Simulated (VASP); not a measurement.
Write the native input for VASP 6.6.1 that does the following.

```yaml
Task: relaxation of cell and atoms
Functional: vdW-DF-cx
Potentials_or_basis: VASP PAW PBE potentials, recommended
Cutoff: 600 eV
k_mesh: 3 × 3 × 7
Occupations: fermi-dirac, width 0.05 eV
Spin: no spin polarisation
Potential_folders: Be Be, Al Al
```

The structure of Be2Al5 lies in POSCAR:

```
Be2Al5
1.0
    6.4105600000      0.0000000000      0.0000000000
    0.0000000000      6.4105600000      0.0000000000
    0.0000000000      0.0000000000      2.6880600000
Be Al
2 5
Direct
    0.5000000000      0.0000000000      0.0000000000
    0.0000000000      0.5000000000      0.0000000000
    0.7906600000      0.7906600000      0.5000000000
    0.2093400000      0.2093400000      0.5000000000
    0.2093400000      0.7906600000      0.5000000000
    0.7906600000      0.2093400000      0.5000000000
    0.5000000000      0.5000000000      0.5000000000
```

These files were run (other wordings do the same):

INCAR

```
AGGAC = 0.0
ALGO = Normal
EDIFF = 1E-6
EDIFFG = -0.02
ENCUT = 600
GGA = CX
IBRION = 2
ISIF = 3
ISMEAR = -1
LASPH = T
LCHARG = F
LREAL = F
LUSE_VDW = T
LWAVE = F
NELM = 80
NSW = 60
PREC = Accurate
SIGMA = 0.05
```

KPOINTS

```
k-points
0
Gamma
  3 3 7
```

Potentials or basis: VASP PAW PBE potentials, recommended.

Command:

```console
$ cat potpaw_PBE.64/Be/POTCAR potpaw_PBE.64/Al/POTCAR > POTCAR
$ mpirun -np 1 vasp_std > vasp.out
```

It gave:

The relaxed volume is 15.83 Å³/atom and the relaxed cell is a = 6.363 Å, b = 6.363 Å, c = 2.737 Å, α = 90.00°, β = 90.00°, γ = 90.00°. The space group after relaxing is P4/mmm (No. 123) and the energy gained by relaxing is 2.0 meV/atom. The ionic steps are 10, the pressure after relaxing is 0.0 GPa and the largest force after relaxing is 0.018 eV/Å.

Caveat: the PAW data sets were made with another functional, which shifts forces and pressure a little.

It took 5.1 min on 1 thread of Intel(R) Xeon(R) 6975P-C (Granite Rapids), with other jobs on the host, peak memory 0.6 GiB.

A closer look at the VASP input:

The output of the VASP run above holds a warning:

```
Your highest band is occupied at some k-points! Unless you are
performing a calculation for an insulator or semiconductor, without
unoccupied bands, you have included TOO FEW BANDS!! Please increase
the parameter NBANDS in file INCAR to ensure that the highest band
is unoccupied at all k-points. It is always recommended to include
a few unoccupied bands to accelerate the convergence of
molecular-dynamics runs (even for insulators or semiconductors),
since the presence of unoccupied bands improves wavefunction
prediction and helps to suppress 'band-crossings'.
```

With 13 bands the highest one wasn't always empty. A run without an empty band can't tell whether further states should be occupied, and if they should, its results are off.

The run was repeated with this line in the INCAR, all else as before:

```
NBANDS = 19
```

The warning no longer appears.

|  | first run | second run |
| --- | --- | --- |
| relaxed volume per atom (Å³) | 15.83 | 15.83 |
| relaxed length of the first cell vector (Å) | 6.363 | 6.363 |
| relaxed length of the third cell vector (Å) | 2.737 | 2.737 |

Here the values hardly move, which could only be known by checking.

Both runs used VASP 6.6.1, the later one in a build with local bug fixes. The second took 22 min on one core of an Intel Xeon 6975P-C, on a shared host.
